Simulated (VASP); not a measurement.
A run of VASP 6.6.1 is set up as follows.

INCAR

```
SYSTEM = Ca3SiIr
ALGO = Normal
EDIFF = 1E-7
EDIFFG = -0.01
ENCUT = 500
GGA = PE
GGA_COMPAT = .FALSE.
IBRION = 2
ISIF = 3
ISMEAR = 0
LASPH = .TRUE.
LCHARG = .FALSE.
LREAL = .FALSE.
LWAVE = .FALSE.
NELM = 120
NELMIN = 4
NSW = 60
PREC = Accurate
SIGMA = 0.0184
```

KPOINTS

```
k-points
0
G
  4 4 4
  0 0 0
```

POSCAR

```
Ca3SiIr
1.0
    4.8022850000      0.0000000000      0.0000000000
    0.0000000000      4.8022850000      0.0000000000
    0.0000000000      0.0000000000      4.8022850000
Ca Si Ir
3 1 1
Direct
    0.5000000000      0.0000000000      0.0000000000
    0.0000000000      0.5000000000      0.0000000000
    0.0000000000      0.0000000000      0.5000000000
    0.5000000000      0.5000000000      0.5000000000
    0.0000000000      0.0000000000      0.0000000000
```

Potentials or basis: VASP PAW PBE potentials, release 64 (Ca_sv, Si, Ir).

Command:

```bash
$ cat potpaw_PBE.64/Ca_sv/POTCAR potpaw_PBE.64/Si/POTCAR potpaw_PBE.64/Ir/POTCAR > POTCAR
$ mpirun -np 1 vasp_std > vasp.out
```

Estimate the relaxed volume.

31.05 Å³/atom.

Estimate the relaxed cell.

a = 5.375 Å, b = 5.375 Å, c = 5.375 Å, α = 90.00°, β = 90.00°, γ = 90.00°.

Estimate the space group after relaxing (to 0.1 Å).

Pm-3m (No. 221).

Final structure:
```
Ca Si Ir
1.0
     5.37461    0.00000    0.00000
     0.00000    5.37461    0.00000
     0.00000    0.00000    5.37461
Ca Si Ir
3 1 1
Cartesian
  2.6873 0.0000 0.0000
  0.0000 2.6873 0.0000
  0.0000 0.0000 2.6873
  2.6873 2.6873 2.6873
  0.0000 0.0000 0.0000
```

Caveat: the volume moved by over 15 % at a fixed basis, so the end points are rough; the highest band isn't always empty, so the run may have too few bands.

Cost: the PBE cell relaxation behind this (5 atoms in its input) took 2 min (wall time) on one MPI rank of Intel Xeon (Emerald Rapids). The host was shared, so the time is rough.

A second look at the settings:

The output of the VASP run above holds a warning:

```
Your highest band is occupied at some k-points! Unless you are
performing a calculation for an insulator or semiconductor, without
unoccupied bands, you have included TOO FEW BANDS!! Please increase
the parameter NBANDS in file INCAR to ensure that the highest band
is unoccupied at all k-points. It is always recommended to include
a few unoccupied bands to accelerate the convergence of
molecular-dynamics runs (even for insulators or semiconductors),
since the presence of unoccupied bands improves wavefunction
prediction and helps to suppress 'band-crossings'.
```

With 25 bands the highest one wasn't always empty. A run without an empty band can't tell whether further states should be occupied, and if they should, its results are off.

The run was repeated with this line in the INCAR, all else as before:

```
NBANDS = 35
```

The warning no longer appears.

|  | first run | second run |
| --- | --- | --- |
| relaxed volume per atom (Å³) | 31.05 | 31.05 |
| relaxed length of the first cell vector (Å) | 5.375 | 5.375 |

Here the values hardly move, which could only be known by checking.

Both runs used VASP 6.6.1, the later one in a build with local bug fixes. The second took 112 s on one core of an Intel Xeon 6975P-C, on a shared host.
